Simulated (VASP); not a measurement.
# SiSb (Pm-3m) in VASP: a series of runs

The runs below take SiSb through single point, relaxation of cell and atoms, with PBE.

Everything below comes from runs of VASP 6.6.1. Logs are shortened: lines on timing, memory, paths and dates and some standing lists are left out, and cuts for length are marked.

**1. The cell of the first run**

The structure is cubic, space group Pm-3m (No. 221). The conventional cell has a = 4.535 Å, b = 4.535 Å, c = 4.535 Å, α = 90.00°, β = 90.00°, γ = 90.00°. Within 5.2 Å of Si (site symmetry m-3m) lie 8 Sb at 3.93 Å and 6 Si at 4.54 Å. Sb (site symmetry m-3m) has 8 Si at 3.93 Å and 6 Sb at 4.54 Å within 5.2 Å.

The cell was generated, and may not be a known phase.

**2. Single point, PBE**

Contents of INCAR:

```
PREC = Accurate ; ENCUT = 500
EDIFF = 1E-6 ; ISMEAR = 0
SIGMA = 0.1 ; LREAL = False
LASPH = True ; NELM = 120
ALGO = Normal ; ISIF = 2
LWAVE = False ; LCHARG = True
GGA = PE ; LELF = True
LVHAR = True ; NBANDS = 12
GGA_COMPAT = False
```

Contents of KPOINTS:

```
Automatic mesh
0
Gamma
  4 4 4
```

Contents of POSCAR:

```
SiSb
1.0
    4.5352813800      0.0000000000      0.0000000000
    0.0000000000      4.5352813800      0.0000000000
    0.0000000000      0.0000000000      4.5352813800
Si Sb
1 1
Direct
    0.5000000000      0.5000000000      0.5000000000
    0.0000000000      0.0000000000      0.0000000000
```

Potentials or basis: VASP PAW PBE potentials, release 64 (Si, Sb).

Command:

```
cat potpaw_PBE.64/Si/POTCAR potpaw_PBE.64/Sb/POTCAR > POTCAR
mpirun -np 1 vasp_std > vasp.out
```

OUTCAR:

```text
PREC = Accurate
   ENCUT = 500
   EDIFF = 1E-6
   ISMEAR = 0
   LREAL = False
   LASPH = True
   NELM = 120
   ISIF = 2
   GGA = PE

 ion  position               nearest neighbor table
   1  0.500  0.500  0.500-
   2  0.000  0.000  0.000-

  LATTYP: Found a simple cubic cell.
 ALAT       =     4.5352813800

  Lattice vectors:

 A1 = (   4.5352813800,   0.0000000000,   0.0000000000)
 A2 = (   0.0000000000,   4.5352813800,   0.0000000000)
 A3 = (   0.0000000000,   0.0000000000,   4.5352813800)

Analysis of symmetry for initial positions (statically):
=====================================================================
 Subroutine PRICEL returns:
 Original cell was already a primitive cell.

 Routine SETGRP: Setting up the symmetry group for a
 simple cubic supercell.

 Subroutine GETGRP returns: Found 48 space group operations
 (whereof 48 operations were pure point group operations)
 out of a pool of 48 trial point group operations.

The static configuration has the point symmetry O_h .

Analysis of symmetry for dynamics (positions and initial velocities):
=====================================================================
 Subroutine PRICEL returns:
 Original cell was already a primitive cell.

 Routine SETGRP: Setting up the symmetry group for a
 simple cubic supercell.

 Subroutine GETGRP returns: Found 48 space group operations
 (whereof 48 operations were pure point group operations)
 out of a pool of 48 trial point group operations.

The dynamic configuration has the point symmetry O_h .

 Subroutine INISYM returns: Found 48 space group operations
 (whereof 48 operations are pure point group operations),
 and found     1 'primitive' translations

----------------------------------------------------------------------------------------

                                     Primitive cell

  volume of cell :      93.2852

  direct lattice vectors                    reciprocal lattice vectors
     4.535281380  0.000000000  0.000000000     0.220493486  0.000000000  0.000000000
     0.000000000  4.535281380  0.000000000     0.000000000  0.220493486  0.000000000
     0.000000000  0.000000000  4.535281380     0.000000000  0.000000000  0.220493486

  length of vectors
     4.535281380  4.535281380  4.535281380     0.220493486  0.220493486  0.220493486

[... 71 lines left out ...]
   ISIF   =      2    stress and relaxation
   ISYM   =      2    0-nonsym 1-usesym 2-fastsym
   POTIM  = 0.5000    time-step for ionic-motion
   TEBEG  =    0.0;   TEEND  =   0.0 temperature during run
   PSTRESS=    0.0 pullay stress
   NELECT =       9.0000    total number of electrons
   NUPDOWN=      -1.0000    fix difference up-down
   EMIN   =  10.00;   EMAX   =-10.00  energy-range for DOS
   EFERMI =   0.00;   METHOD = LEGACY
   ISMEAR =     0;   SIGMA  =   0.10  broadening in eV -4-tet -1-fermi 0-gaus
   EFERMI_NEDOS =   21; number of points for ismear=-14 and -15
   IALGO  =     38    algorithm
   IMIX   =      4    mixing-type and parameters
     AMIX     =   0.40;   BMIX     =  1.00
     AMIX_MAG =   1.60;   BMIX_MAG =  1.00
  volume/ion in A,a.u.               =      46.64       314.76
  Fermi-wavevector in a.u.,A,eV,Ry     =   0.750847  1.418895  7.670572  0.563771
  Thomas-Fermi vector in A             =   1.847692
   LORBIT       =      0    0 simple, 1 ext, 2 COOP (PROOUT), +10 PAW based schemes
   GGA     = PE    functional components
   LHFCALC =     F    Hartree Fock is set to
   AEXX    =    0.0000 exact exchange contribution
   IVDW    =     0    specifies the selected vdW correction
   LEPSILON=     F    determine dielectric tensor
   LRPA    =     F    only Hartree local field effects (RPA)
 non-spin polarized calculation
 Gauss-broadening in eV      SIGMA  =   0.10
  energy-cutoff  :      500.00
  volume of cell :       93.29
 maximum number of plane-waves:      2392
 NGX is ok and might be reduce to    36

 number of electron       9.0000000 magnetization

 Free energy of the ion-electron system (eV)
  ---------------------------------------------------
  ext. energy  EPLUGINS =         0.00000000
  ---------------------------------------------------
  free energy    TOTEN  =        -5.48544837 eV

  energy without entropy =       -5.46916048  energy(sigma->0) =       -5.47730443

 E-fermi :   1.3944     XC(G=0):  -7.4804

 val. band max:        1.3642302352   @ k =   0.5000   0.5000   0.2500
 cond. band min:       1.5798734857   @ k =   0.5000   0.2500   0.2500
 fundamental gap:      0.2156432506
 Fermi energy:         1.3943642024

 k-point     1 :       0.0000    0.0000    0.0000
  band No.  band energies     occupation
      1      -7.4630      2.00000
      2      -4.5875      2.00000
      3       0.9665      2.00000
      4       0.9665      2.00000
      5       0.9665      2.00000
      6       4.0113      0.00000
      7       4.0113      0.00000
      8       4.0113      0.00000
      9       5.7304      0.00000
     10       5.7304      0.00000
     11       7.9803      0.00000
     12      10.2122      0.00000
[... 121 lines left out ...]
 k-point    10 :       0.5000    0.5000    0.5000
  band No.  band energies     occupation
      1      -6.3154      2.00000
      2      -4.7247      2.00000
      3       0.5715      2.00000
      4       0.5715      2.00000
      5       0.5715      2.00000
      6       1.0108      2.00000
      7       1.0108      2.00000
      8       1.0108      2.00000
      9      10.8336      0.00000
     10      10.8336      0.00000
     11      10.8336      0.00000
     12      11.2289      0.00000

------------------------ aborting loop because EDIFF is reached ----------------------------------------

  FORCE on cell =-STRESS in cart. coord.  units (eV):
  Direction    XX          YY          ZZ          XY          YZ          ZX
  --------------------------------------------------------------------------------------
  -------------------------------------------------------------------------------------
  Total       -5.0861111     -5.0861111     -5.0861111      0.0000000      0.0000000     -0.0000000
  in kB      -87.3541845    -87.3541845    -87.3541845      0.0000000      0.0000000     -0.0000000
  external PRESSURE =     -87.3541845 kB  Pullay stress =       0.0000000 kB

 VOLUME and BASIS-vectors are now :
 -----------------------------------------------------------------------------
  energy-cutoff  :      500.00
  volume of cell :       93.29
      direct lattice vectors                 reciprocal lattice vectors
     4.535281380  0.000000000  0.000000000     0.220493486  0.000000000  0.000000000
     0.000000000  4.535281380  0.000000000     0.000000000  0.220493486  0.000000000
     0.000000000  0.000000000  4.535281380     0.000000000  0.000000000  0.220493486

 POSITION                                       TOTAL-FORCE (eV/Angst)
 -----------------------------------------------------------------------------------
      2.26764      2.26764      2.26764         0.000000      0.000000      0.000000
      0.00000      0.00000      0.00000         0.000000      0.000000      0.000000
 -----------------------------------------------------------------------------------
    total drift:                               -0.000000      0.000000      0.000000

  FREE ENERGIE OF THE ION-ELECTRON SYSTEM (eV)
  ---------------------------------------------------
  free  energy   TOTEN  =        -5.4854483733 eV

  energy  without entropy=       -5.4691604849  energy(sigma->0) =       -5.47730443
```

OSZICAR:

```text
N       E                     dE             d eps       ncg     rms          rms(c)
DAV:   1     0.140550996482E+02    0.14055E+02   -0.25024E+03   240   0.476E+02
DAV:   2    -0.471427115479E+01   -0.18769E+02   -0.18311E+02   332   0.733E+01
DAV:   3    -0.555260397689E+01   -0.83833E+00   -0.83427E+00   292   0.142E+01
DAV:   4    -0.556173969422E+01   -0.91357E-02   -0.91343E-02   268   0.192E+00
DAV:   5    -0.556188839094E+01   -0.14870E-03   -0.14869E-03   296   0.254E-01    0.132E+00
DAV:   6    -0.549779331445E+01    0.64095E-01   -0.62792E-01   264   0.147E+00    0.725E-01
DAV:   7    -0.548623378177E+01    0.11560E-01   -0.89702E-02   260   0.773E-01    0.429E-01
DAV:   8    -0.548511385511E+01    0.11199E-02   -0.32759E-02   256   0.788E-01    0.208E-01
DAV:   9    -0.548515990120E+01   -0.46046E-04   -0.10804E-03   280   0.127E-01    0.136E-01
DAV:  10    -0.548544470225E+01   -0.28480E-03   -0.52071E-04   252   0.134E-01    0.478E-02
DAV:  11    -0.548544793412E+01   -0.32319E-05   -0.17301E-05   272   0.215E-02    0.986E-03
DAV:  12    -0.548544837326E+01   -0.43913E-06   -0.96163E-07   184   0.535E-03
   1 F= -.54854484E+01 E0= -.54773044E+01  d E =-.162879E-01
```

stdout:

```text
POSCAR found type information on POSCAR SiSb
 POSCAR found :  2 types and       2 ions
 scaLAPACK will be used
 LDA part: xc-table for (Slater+PW92), standard interpolation
 POSCAR, INCAR and KPOINTS ok, starting setup
 FFT: planning ... GRIDC
 FFT: planning ... GRID_SOFT
 FFT: planning ... GRID
 WAVECAR not read
 entering main loop
```

Wall time 12 s (1 thread of Intel Xeon (Emerald Rapids), shared host); peak memory 0.2 GiB.

What came out:

```
Free energy            : -5.4854 eV
Pressure               : -8.7 GPa
Band gap on the k mesh : zero (an odd number of electrons rules out a gap without spin polarisation)
```

Levels at points of the mesh, in eV from the Fermi level:
```tsv
k point	band 1	band 2	band 3	band 4	band 5	band 6	band 7	band 8	band 9	band 10
(0.00, 0.00, 0.00)	-8.86	-5.98	-0.43	-0.43	-0.43	2.62	2.62	2.62	4.34	4.34
(0.50, 0.00, 0.00)	-8.24	-6.74	-0.39	-0.04	0.75	0.75	1.00	1.00	5.94	6.19
(0.50, 0.50, 0.00)	-7.95	-6.37	-2.18	-2.18	1.11	1.29	2.28	2.28	5.46	5.49
(0.50, 0.50, 0.50)	-7.71	-6.12	-0.82	-0.82	-0.82	-0.38	-0.38	-0.38	9.44	9.44
```

Caveat: the cell stands under tension; spin-orbit coupling is left out, which moves the levels of the heavy elements; an odd number of electrons without spin polarisation forces a metal; a magnetic or distorted state may lie lower.

**3. Relaxation of cell and atoms, PBE**

This run uses another cell than the first one, of 21.10 Å³/atom.

Contents of INCAR:

```
SYSTEM = SiSb
  PREC = Accurate
  ENCUT = 500
  EDIFF = 1E-7
  ISMEAR = 0
  SIGMA = 0.1
  LREAL = .False.
  LASPH = .True.
  NELM = 120
  ALGO = Normal
  ISIF = 3
  LWAVE = .False.
  LCHARG = .False.
  GGA = PE
  IBRION = 2
  NSW = 90
  EDIFFG = -0.04
  GGA_COMPAT = .False.
  NELMIN = 4
```

Contents of KPOINTS:

```
regular mesh
0
Gamma
  6 6 6
  0 0 0
```

Contents of POSCAR:

```
SiSb
1.0
    3.4817081296      0.0000000000      0.0000000000
    0.0000000000      3.4817081296      0.0000000000
    0.0000000000      0.0000000000      3.4817081296
Si Sb
1 1
Direct
    0.5000000000      0.5000000000      0.5000000000
    0.0000000000      0.0000000000      0.0000000000
```

Potentials or basis: VASP PAW PBE potentials, release 64 (Si, Sb).

Command:

```
cat potpaw_PBE.64/Si/POTCAR potpaw_PBE.64/Sb/POTCAR > POTCAR
mpirun -np 1 vasp_std > vasp.out
```

OUTCAR:

```text
SYSTEM = SiSb
   PREC = Accurate
   ENCUT = 500
   EDIFF = 1E-7
   ISMEAR = 0
   LREAL = .False.
   LASPH = .True.
   NELM = 120
   ISIF = 3
   GGA = PE
   IBRION = 2
   NSW = 90
   EDIFFG = -0.04
   NELMIN = 4

 ion  position               nearest neighbor table
   1  0.500  0.500  0.500-   2 3.02   2 3.02   2 3.02   2 3.02   2 3.02   2 3.02   2 3.02   2 3.02

[... 410 lines left out ...]

  FORCE on cell =-STRESS in cart. coord.  units (eV):
  Direction    XX          YY          ZZ          XY          YZ          ZX
  --------------------------------------------------------------------------------------
  -------------------------------------------------------------------------------------
  Total        0.0155430      0.0155430      0.0155430     -0.0000000     -0.0000000     -0.0000000
  in kB        0.5900236      0.5900236      0.5900236     -0.0000000     -0.0000000     -0.0000000
  external PRESSURE =       0.5900236 kB  Pullay stress =       0.0000000 kB

 VOLUME and BASIS-vectors are now :
 -----------------------------------------------------------------------------
  energy-cutoff  :      500.00
  volume of cell :       42.21
      direct lattice vectors                 reciprocal lattice vectors
     3.481708130  0.000000000  0.000000000     0.287215345  0.000000000  0.000000000
     0.000000000  3.481708130  0.000000000     0.000000000  0.287215345  0.000000000
     0.000000000  0.000000000  3.481708130     0.000000000  0.000000000  0.287215345

 POSITION                                       TOTAL-FORCE (eV/Angst)
 -----------------------------------------------------------------------------------
      1.74085      1.74085      1.74085         0.000000      0.000000      0.000000
      0.00000      0.00000      0.00000         0.000000      0.000000      0.000000
 -----------------------------------------------------------------------------------
    total drift:                               -0.000000      0.000000      0.000000

  FREE ENERGIE OF THE ION-ELECTRON SYSTEM (eV)
  ---------------------------------------------------
  free  energy   TOTEN  =        -8.4408146104 eV

  energy  without entropy=       -8.4340730418  energy(sigma->0) =       -8.43744383

 reached required accuracy - stopping structural energy minimisation
```

CONTCAR:

```text
SiSb
   1.00000000000000
     3.4817081295999999    0.0000000000000000    0.0000000000000000
     0.0000000000000000    3.4817081295999999    0.0000000000000000
     0.0000000000000000    0.0000000000000000    3.4817081295999999
  Si              Sb
     1     1
Direct
     0.5000000000000000    0.5000000000000000    0.5000000000000000
     0.0000000000000000    0.0000000000000000    0.0000000000000000

  0.00000000E+00  0.00000000E+00  0.00000000E+00
  0.00000000E+00  0.00000000E+00  0.00000000E+00
```

Wall time 7.3 s (1 thread of Intel Xeon 8481C, shared host); peak memory 0.15 GiB.

What came out:

| Item | Value |
| --- | --- |
| Free energy | -8.4408 eV |
| Pressure after relaxing | 0.1 GPa |

Final structure:
```yaml
crystal:
  lattice:
    - [3.48171, 0.00000, 0.00000]
    - [0.00000, 3.48171, 0.00000]
    - [0.00000, 0.00000, 3.48171]
  atoms:
    - { symbol: Si, position: [0.50000, 0.50000, 0.50000] }
    - { symbol: Sb, position: [0.00000, 0.00000, 0.00000] }
```

Levels at points of the mesh, in eV from the Fermi level:
| k point | band 2 | band 3 | band 4 | band 5 | band 6 | band 7 |
| --- | --- | --- | --- | --- | --- | --- |
| (0.00, 0.00, 0.00) | -3.10 | -1.55 | -1.55 | -1.55 | 2.76 | 2.76 |
| (0.50, 0.00, 0.00) | -9.59 | 1.30 | 1.30 | 1.49 | 1.66 | 1.67 |
| (0.50, 0.50, 0.00) | -7.00 | -5.99 | -5.99 | 2.73 | 3.14 | 5.12 |
| (0.50, 0.50, 0.50) | -5.41 | -3.25 | -3.25 | -3.25 | -2.38 | -2.38 |

Caveat: the relaxation stopped at its first step, so nothing moved; the highest band isn't always empty, so the run may have too few bands; spin-orbit coupling is left out, which moves the levels of the heavy elements.

The gap in the log of VASP goes by the Fermi energy; the results here count the filled bands.

Checking the settings:

The output of one of the VASP runs behind these results (SiSb, PBE, 6×6×6 mesh) holds a warning:

```
Your highest band is occupied at some k-points! Unless you are
performing a calculation for an insulator or semiconductor, without
unoccupied bands, you have included TOO FEW BANDS!! Please increase
the parameter NBANDS in file INCAR to ensure that the highest band
is unoccupied at all k-points. It is always recommended to include
a few unoccupied bands to accelerate the convergence of
molecular-dynamics runs (even for insulators or semiconductors),
since the presence of unoccupied bands improves wavefunction
prediction and helps to suppress 'band-crossings'.
```

With 8 bands the highest one wasn't always empty. A run without an empty band can't tell whether further states should be occupied, and if they should, its results are off.

So the calculation was run again with this line in the INCAR, and nothing else changed:

```
NBANDS = 14
```

The warning no longer appears.

|  | first run | second run |
| --- | --- | --- |
| energy per atom, σ → 0 (eV) | -4.2187 | -4.2187 |
| relaxed volume per atom (Å³) | 21.10 | 21.10 |
| relaxed length of the first cell vector (Å) | 3.482 | 3.482 |

Here the values hardly move, which could only be known by checking. The table's cell vectors are those of the input file, which needn't be the axes named or drawn above.

Both runs used VASP 6.6.1, the later one in a build with local bug fixes. The second took 5.5 s on one core of an Intel Xeon 6975P-C, on a shared host.
